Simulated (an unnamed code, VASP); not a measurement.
# ReAu2 (Au-Re-Au stack, (100) layers) in two plane-wave programs, part 2 of 2

One calculation is typed for both programs; each brings its own data sets. How far apart do they land? The cell is taken from a series of runs on this material, whose earlier steps may have relaxed, scaled, displaced or heated it; both programs get it as it stands.

VASP 6.6.1 and the unnamed code.

So far: Set-up; VASP: zone-centre phonons, PBE.

## 3. The unnamed code: zone-centre phonons, PBE

Level of this step: the unnamed code beside VASP: Kohn-Sham DFT, plane waves, PBE (unnamed code).

The unnamed code runs on its default PAW (the set named soft_2) files.

The same cell, functional, mesh and smearing now go to the unnamed code, which takes its cutoff from its data sets.

Input file input.yaml:

```yaml
crystal:
  lattice:
    - [2.7283325482, 0.0, 0.0]
    - [0.0, 2.7283325482, 0.0]
    - [0.0, 0.0, 31.577680479]
  atoms:
    - { symbol: Au, position: [0.0, 0.0, 0.169081167] }
    - { symbol: Re, position: [0.5, 0.5, 0.2357494245] }
    - { symbol: Au, position: [0.0, 0.0, 0.302417682] }
  periodic: [true, true, false]
kpoints:
  mp_grid: { grid: [6, 6, 1] }
hamiltonian:
  xc: pbe
scf:
  occupations: { method: methfessel_paxton, width: 0.2 }
output:
  eigenvalues: true
phonons:
  method: dfpt
  qmesh: [2, 2, 1]
  temperatures: { t_max: 1000, t_step: 50 }
  qpath:
    path: [[0.0, 0.0, 0.0], [0.0, 0.5, 0.0], [0.5, 0.5, 0.0], [0.0, 0.0, 0.0]]
    npoints: 10
```

Started as:

```console
dft run input.yaml --threads 4 --pin off --max-ram 16384MiB --backend cpu --events-out ev --progress --plain --runs-dir out
```

Numbers of over 12 decimals in the logs are rounded to 6 here.

Log:

```text
Warning: crystal.symmetry: narrowed to the stabiliser of the run's FFT grids — unitary ops 16 → 8. A phonons.method: dfpt run fills in the rows of the dynamical matrix that it does not solve by its symmetry operations, which is exact only for operations that map its FFT grids onto themselves: filled in by any other, the frequencies could depend on the order in which like atoms are typed, or, by more than the grids' own error, on where the crystal sits among the grids' points. Excluded: 8 operations. The run can therefore solve more perturbations, solve them on more k-points, or both, and cost more. [rest of the remark cut]
Engine: dft, aarch64-unknown-linux-gnu
Pseudopotentials: kind: paw
Pseudopotential: Au, paw, valence charge 19, recommended cutoff 420 eV (normal), Au.paw
Pseudopotential: Re, paw, valence charge 15, recommended cutoff 420 eV (normal), Re.paw
Functional definition: PBE
  parameter kappa = 0.804
  parameter beta = 0.066725
  exchange = pbe_x(kappa = kappa, mu = beta*pi^2/3)
  correlation = pbe_c(beta = beta)
Crystal: 3 atoms, lattice volume = 235.058 Å³
Basis set: ecut = 420 eV, 4701 PW (Γ), exchange–correlation on 40×40×432 points (8 copies of the dense FFT grid, shifted against one another)
Bands: 32, of which v1, the nominal top of the filled ones, is band 27 counted from 1 (26 counted from 0)
Symmetry: 16 space group operations
k-points: 10 of 36 (irreducible under 8 space group operations)
Non-local potential: Au, projectors of the file, l = 0: 3, l = 1: 2, l = 2: 2, l = 3: 1
Non-local potential: Re, projectors of the file, l = 0: 3, l = 1: 2, l = 2: 2, l = 3: 1
PAW form: soft (Blöchl's): semilocal exchange-correlation on the pseudo side does not see the compensation charge
PAW one-centre angular grid: Au, 590 points (default); XC on 64 Gauss nodes
PAW one-centre angular grid: Re, 590 points (default); XC on 64 Gauss nodes
Initial density: superposition of atomic densities (neutral atoms: chi_scale 0, normalization atom), corrected by the library's trained network
Initial wavefunctions: pseudopotential atomic-orbital guess
Functional: x = pbe(κ = 0.804, μ = 0.219515), c = pbe(β = 0.066725)
SCF iter   1: F=—  HF=-37164.448889 eV  |F-HF|=—  |Δ(HF+E_count)|=         —  Δρ=9.55e-3  dr2=6.48e-1  ethr=1.77e-3  ⟨swp⟩=13.9  Hψ=2391  notcnv=0
preconditioner: auto → LDOS  [insulator: Δε(μ)=0.229 eV  Ē_g=7.213 eV  σ=0.200 eV  W_gap=0.54  n_scr=20 (ndim 8)  ℏωp=13.0 eV  f_vac=0.740  D(μ)=1.44/eV (n_scr^D=10)  ε∞_Penn≈4.3  β→1.0]
SCF iter   2: F=—  HF=-37164.414259 eV  |F-HF|=—  |Δ(HF+E_count)|=   3.46e-2  S|Δr|=    0.00e0  Δρ=7.30e-3  dr2=4.21e-1  ethr=1.22e-3  ⟨swp⟩=3.6  Hψ=696  notcnv=0  defer=4
SCF iter   3: F=—  HF=-37164.363635 eV  |F-HF|=—  |Δ(HF+E_count)|=   5.06e-2  S|Δr|=    0.00e0  Δρ=9.47e-4  dr2=4.61e-3  ethr=7.94e-4  ⟨swp⟩=2.6  Hψ=499  notcnv=0  defer=3
SCF iter   4: F=—  HF=-37164.367946 eV  |F-HF|=—  |Δ(HF+E_count)|=   4.31e-3  S|Δr|=    0.00e0  Δρ=7.94e-4  dr2=4.48e-3  ethr=8.70e-6  ⟨swp⟩=4.1  Hψ=896  notcnv=0  defer=1
SCF iter   5: F=—  HF=-37164.367192 eV  |F-HF|=—  |Δ(HF+E_count)|=   7.55e-4  S|Δr|=    0.00e0  Δρ=3.59e-4  dr2=8.79e-4  ethr=8.46e-6  ⟨swp⟩=2.8  Hψ=539  notcnv=0  defer=1
SCF iter   6: F=—  HF=-37164.367074 eV  |F-HF|=—  |Δ(HF+E_count)|=   1.18e-4  S|Δr|=    0.00e0  Δρ=1.45e-4  dr2=9.60e-5  ethr=1.66e-6  ⟨swp⟩=3.4  Hψ=741  notcnv=0  defer=1
SCF iter   7: F=—  HF=-37164.367078 eV  |F-HF|=—  |Δ(HF+E_count)|=   4.30e-6  S|Δr|=    0.00e0  Δρ=7.98e-5  dr2=3.75e-5  ethr=1.81e-7  ⟨swp⟩=3.3  Hψ=574  notcnv=0  defer=1
SCF iter   8: F=—  HF=-37164.367073 eV  |F-HF|=—  |Δ(HF+E_count)|=   5.34e-6  S|Δr|=    0.00e0  Δρ=1.59e-5  dr2=1.16e-6  ethr=7.08e-8  ⟨swp⟩=3.5  Hψ=649  notcnv=0  defer=1
SCF iter   9: F=—  HF=-37164.367058 eV  |F-HF|=—  |Δ(HF+E_count)|=   1.50e-5  S|Δr|=    0.00e0  Δρ=9.92e-6  dr2=4.02e-7  ethr=2.19e-9  ⟨swp⟩=3.8  Hψ=772  notcnv=0  defer=2
SCF iter  10: F=—  HF=-37164.367058 eV  |F-HF|=—  |Δ(HF+E_count)|=   5.63e-8  S|Δr|=    0.00e0  Δρ=2.80e-6  dr2=3.49e-8  ethr=7.58e-10  ⟨swp⟩=3.0  Hψ=604  notcnv=0  defer=2
SCF iter  11: F=—  HF=-37164.367058 eV  |F-HF|=—  |Δ(HF+E_count)|=   1.34e-9  S|Δr|=    0.00e0  Δρ=3.51e-7  dr2=5.95e-10  ethr=6.58e-11  ⟨swp⟩=3.2  Hψ=741  notcnv=0  defer=2
SCF iter  12: F=—  HF=-37164.367058 eV  |F-HF|=—  |Δ(HF+E_count)|=  8.15e-10  S|Δr|=    0.00e0  Δρ=7.48e-8  dr2=1.39e-11  ethr=1.12e-12  ⟨swp⟩=3.9  Hψ=750  notcnv=0  defer=2
SCF iter  13: F=-37164.367058 eV  HF=-37164.367058 eV  |F-HF|=7.28e-11  |Δ(HF+E_count)|=  2.11e-10  S|Δr|=    0.00e0  Δρ=2.04e-8  dr2=6.87e-13  ethr=1.00e-12  ⟨swp⟩=17.6  Hψ=2527  notcnv=0
SCF 1 converged in 13 iterations: F = -37164.367058 eV  dr2 = 6.87e-13
  greatest PAW one-centre occupation: 1.000 electrons in one spin orbital (limit 2), on the Au atom at site 2 (counted from 0), in its partial waves of l = 0
phonons: the bands overlap, so this run is a metal and interpolates without the dipole-dipole term. If the crystal is really an insulator or semiconductor, its LO-TO splitting is missing
NSCF: frozen V_eff on 10 k-points
WARN: eigensolver did not converge (k=0): 1 band(s) unlocked after 2 eigensolves, warm-restarted (20 sweeps on the last) at ethr=2.19e-12 eV (storage-precision floor; scheduled 1.00e-12 eV) (lowest unlocked band 31, counted from 0; max residual 7.17e-4 eV among the unlocked bands, 7.17e-4 eV over every band; other slots of this pass that fall short are told together in one closing line; warning suppressed until the next SCF loop or pass starts)
WARN: eigensolver did not converge in 6 slots of this pass, the one above among them; of largest residual over every band (k=0): 1 band(s) unlocked (lowest unlocked band 31, counted from 0; max residual 7.17e-4 eV among the unlocked bands, 7.17e-4 eV over every band); of lowest unlocked band (k=0): band 31
NSCF: frozen V_eff on 16 k-points
DFPT response loops at q = (0, 0, 0) (fractional): preconditioner auto → none (partly filled bands, converged f_vac=0.743); β = 0.50; Broyden in place of MSR1
NSCF: frozen V_eff on 32 k-points
DFPT response loops at q = (0, -0.5, 0) (fractional): mixed as the last ones told, above
NSCF: frozen V_eff on 32 k-points
DFPT response loops at q = (-0.5, -0.5, 0) (fractional): mixed as the last ones told, above
SCF converged after 13 iterations
Stability not checked: this state was not tested for a lower state beside it, because cold or Methfessel-Paxton smearing, or corrected tetrahedra, fill the levels in a way that the test cannot read (fill_not_monotonic; see scf.lower_state_search)
Free energy (F): -37164.367058 eV
Harris-Foulkes:  -37164.367058 eV  (|F-HF|=7.28e-11)
Internal energy: -37164.376892 eV  (E = F + TS)
E sigma→0 (E₀):  -37164.369516 eV
Entropy (-TS):   0.009834 eV (3.278 meV/atom)
Fermi energy:    -5.186634 eV
Step filling:    the computed levels leave a gap of 0.0205 eV = 0.1 smearing widths at the electron count; against every level under it full and every level over it empty, smearing changes F+E_penalty+E_count by -2.713 meV and its σ→0 estimate by -5.171 meV
--- Per-component energies (eV) ---
  E_band       = -1914.382812
  E_kinetic    = 1745.713535
  E_local      = -201963.882448  (includes V_loc(G=0)·N_el)
  E_nonlocal   = 197.300386
  E_hartree    = 99911.310846
  E_xc         = -857.459859
  E_vxc        = -851.282720  (∫ρ·V_xc dr)
  E_paw        = -28071.537462  (= ΣΔE_a)
  E_vpaw       = -864.856001  (= ΣTr[D̂ρ^β])
  E_aug_tail   = 0.002749  (compensation charges beyond the density's cutoff)
  E_ewald      = 91874.175362
  E_smearing   = 0.009834  (= −TS)
  E_closure    = -0.000000  (closes the sum)
  Σ components = -37164.367058   (vs F -37164.367058, Δ=0.00e0)
--- Band table (eV; the first three rows and the last of 10) ---
  k-point 0: bands = [... 23 lower, -7.9324, -7.4287, -7.3985, -5.8712, -4.3780, -4.1199, -4.1199, -2.9432, ... 1 higher]
  k-point 1: bands = [... 23 lower, -7.8381, -7.8310, -7.5690, -5.7055, -4.8353, -4.0121, -3.6845, -2.0684, ... 1 higher]
  k-point 2: bands = [... 23 lower, -8.3754, -8.1583, -5.9917, -5.7482, -4.7861, -3.9090, -3.1325, -0.1884, ... 1 higher]
  k-point 9: bands = [... 23 lower, -6.1742, -6.1736, -4.4629, -1.8051, -1.8051, -0.9252, 1.2594, 1.6926, ... 1 higher]
--- Phonons (Γ-DFPT): 6 representative perturbations + reference (Σ response iterations 27) ---
  ASR residual: 1.150e-4 → 0.000e0 eV/Å²; symmetrization residual: 7.691e-5 eV/Å²
  The last average, over the group as it would stand without the narrowing to the FFT grids, took up to 4.146e-5 eV/Å² of the zone centre's force constants
  ASR residual per site (eV/Å²): 1.03e-4 1.15e-4 7.37e-5
  Γ frequencies (cm⁻¹): 0.00 0.00 0.00 55.05 55.05 89.76 95.20 95.20 141.61
--- Phonons (arbitrary-q DFPT): 3 irreducible q on the 2×2×1 mesh ---
  q = [0.0000, 0.0000, 0.0000] (star 1, of the zone-centre solve; hermiticity 1.65e-5, symmetrization 1.75e-12, taken by the last average 4.45e-6): -0.00 -0.00 0.00 55.05 55.05 89.76 95.20 95.20 141.61
  q = [0.0000, -0.5000, 0.0000] (star 2, 9 solved perturbations on 16 of 36 k-point pairs; hermiticity 1.07e-5, symmetrization 1.32e-8, taken by the last average 2.45e-6): -103.20 43.21 58.02 71.48 82.04 86.36 114.17 170.83 177.64
  q = [-0.5000, -0.5000, 0.0000] (star 1, 6 solved perturbations in 78 linear systems a pass and spin channel, the states on 16 of 36 k-point pairs; hermiticity 4.40e-7, symmetrization 4.14e-9, taken by the last average 2.21e-6): -51.95 -45.29 -45.29 61.33 90.85 159.03 159.03 167.88 167.88
  sum rule: each row above includes the acoustic sum rule's correction from the zone centre's row sums; it moved no ω² by more than (0.41 cm⁻¹)²
  mesh force constants: q→R imaginary residual 1.48e-17; ASR residual 1.150e-4 → 0.000e0 eV/Å²; symmetrization residual 5.329e-15 eV/Å²
  interpolated dispersion: 31 rows × 9 modes
  density of states and harmonic sums: on the 22×22×1 q-mesh, interpolated from the force constants of a 2×2×1 supercell (no non-analytic term)
  largest difference from the sums on the solved wave vectors: F 1.85e-1 eV, S 2.44e-4 and C_V 5.94e-5 eV/K
  zero-point energy: 0.047261 eV/cell   skipped modes (ω ≤ 0): 108, of them read as no rigid motion or as one in doubt: 105 (1.308e0 modes/cell left out, lowest -103.20 cm⁻¹)   left out of the sums: 1.46e-1 of the cell's modes: C_V's classical limit lies that fraction below 3 k_B per atom; for a crystal, a wire or a layer, F and S can be off by more, and a phonons.interpolated_qmesh denser along its periods is the remedy for the sampling
```

The job ended after 92 s (4 threads of Arm Neoverse V1, shared host; peak memory 0.93 GiB).

## 4. Side by side

Known differences besides the potentials themselves: the unnamed code cuts the interaction across the vacuum, VASP repeats the sheet with a dipole correction (LDIPOL); VASP's run holds the zone centre alone; the data sets hold 53 valence electrons in the unnamed code (on its default PAW (the set named soft_2) files) and 29 in VASP; the cutoff is 420 eV in the unnamed code and 600 eV in VASP. Total energies have different zeros and are not compared.

The two programs side by side:

```
                              quantity  unnamed  VASP  difference
frequency 1 of the sorted lists (cm⁻¹)     0.0  -46.4       +46.4
```

That frequency is where the two lists differ most. Here are all the zone-centre modes by rising frequency (cm⁻¹; imaginary ones negative). Three are rigid translations and should lie at zero:

```
program                                                   modes
 unnamed     0.0, 0.0, 0.0, 55.0, 55.0, 89.8, 95.2, 95.2, 141.6
   VASP  -46.4, -0.1, -0.1, 55.1, 55.1, 89.1, 94.6, 94.6, 156.6
```

Not compared: the zone-centre modes one by one (VASP has an acoustic mode far from zero). Where the cell holds vacuum, a pressure given here is an average over it and none of the material.

## 5. Outcome

```json
{"difference in frequency 1 of the sorted lists (zone-centre phonons, PBE)": "46 cm⁻¹"}
```

The difference in frequency 1 of the sorted lists is 46 cm⁻¹ (zone-centre phonons, PBE). The data sets hold unlike numbers of valence electrons (53 in the unnamed code and 29 in VASP), so part of the differences may come from the potentials. What causes the difference of the zone-centre phonons, PBE pair stays open here. How closely two codes agree says nothing of how well the functional describes the real material.

## A fault in the set-up: the dipole correction in a response run

The run discussed here is from an earlier part, so its input isn't shown above.

The input of VASP's phonon run of ReAu2 at PBE combines linear response (IBRION = 8) with the dipole correction (LDIPOL). VASP doesn't warn of that, but in this version the combination can spoil the modes that move atoms along the normal. The modes show it: a free slab can be moved in any direction at no cost, so three of them must be zero, yet only two lie within 10 cm⁻¹ of zero.

The rerun leaves the dipole correction out. Changes to INCAR:

```diff
-LDIPOL = .TRUE.
-IDIPOL = 3
-DIPOL = 0.5 0.5 0.236
-LVHAR = .TRUE.
-KPAR = 2
+KPAR = 4
```

KPAR shares the k points among the ranks. The runs side by side:

| run | LDIPOL |
| --- | --- |
| first run | on |
| rerun | off |
| finite displacements | on |

The modes in cm⁻¹, with imaginary ones negative and each column sorted, so that a row need not be the same vibration throughout:

| no. | first run | rerun | finite displacements | unnamed code, unchanged |
| --- | --- | --- | --- | --- |
| 1 | -46.4 | -0.1 | 0.0 | 0.0 |
| 2 | -0.1 | -0.1 | 0.0 | 0.0 |
| 3 | -0.1 | 0.0 | 0.0 | 0.0 |
| 4 | 55.1 | 55.1 | 55.0 | 55.0 |
| 5 | 55.1 | 55.1 | 55.0 | 55.0 |
| 6 | 89.1 | 90.0 | 90.0 | 89.8 |
| 7 | 94.6 | 94.6 | 94.6 | 95.2 |
| 8 | 94.6 | 94.6 | 94.6 | 95.2 |
| 9 | 156.6 | 141.1 | 141.5 | 141.6 |

Finite displacements (IBRION = 6) are an independent check, and do work with the dipole correction. Row by row, the rerun and that check differ by at most 0.4 cm⁻¹. The first run was on 2 MPI ranks of Intel Xeon Platinum 8488C (Sapphire Rapids), shared host. The new runs used another build of VASP 6.6.1, on 4 MPI ranks of AMD EPYC (Zen 3) in a virtual machine, shared host.

Row by row, the first run and the rerun differ most at no. 1 (-46.4 against -0.1 cm⁻¹) and no. 9 (156.6 against 141.1 cm⁻¹). Row by row, the rerun and the unnamed code differ by at most 0.7 cm⁻¹. These values supersede the first ones. Other numbers and conclusions above still rest on the first settings, and may be off too.

[Lines on the potential files, build, host, timing and source positions are cut from VASP's logs without a mark.]

[Logs are printed without paths, hosts, clocks, repeated set-up lines and the standing remarks that a program may print on its own settings, such as how far it seeks lower states.]

[Hosts, paths, dates, database ids (printed as entryN), source tags and the programs' standing remarks are cut or masked in the printed files.]

[VASP runs that did not converge can be left out without a line of their own.]
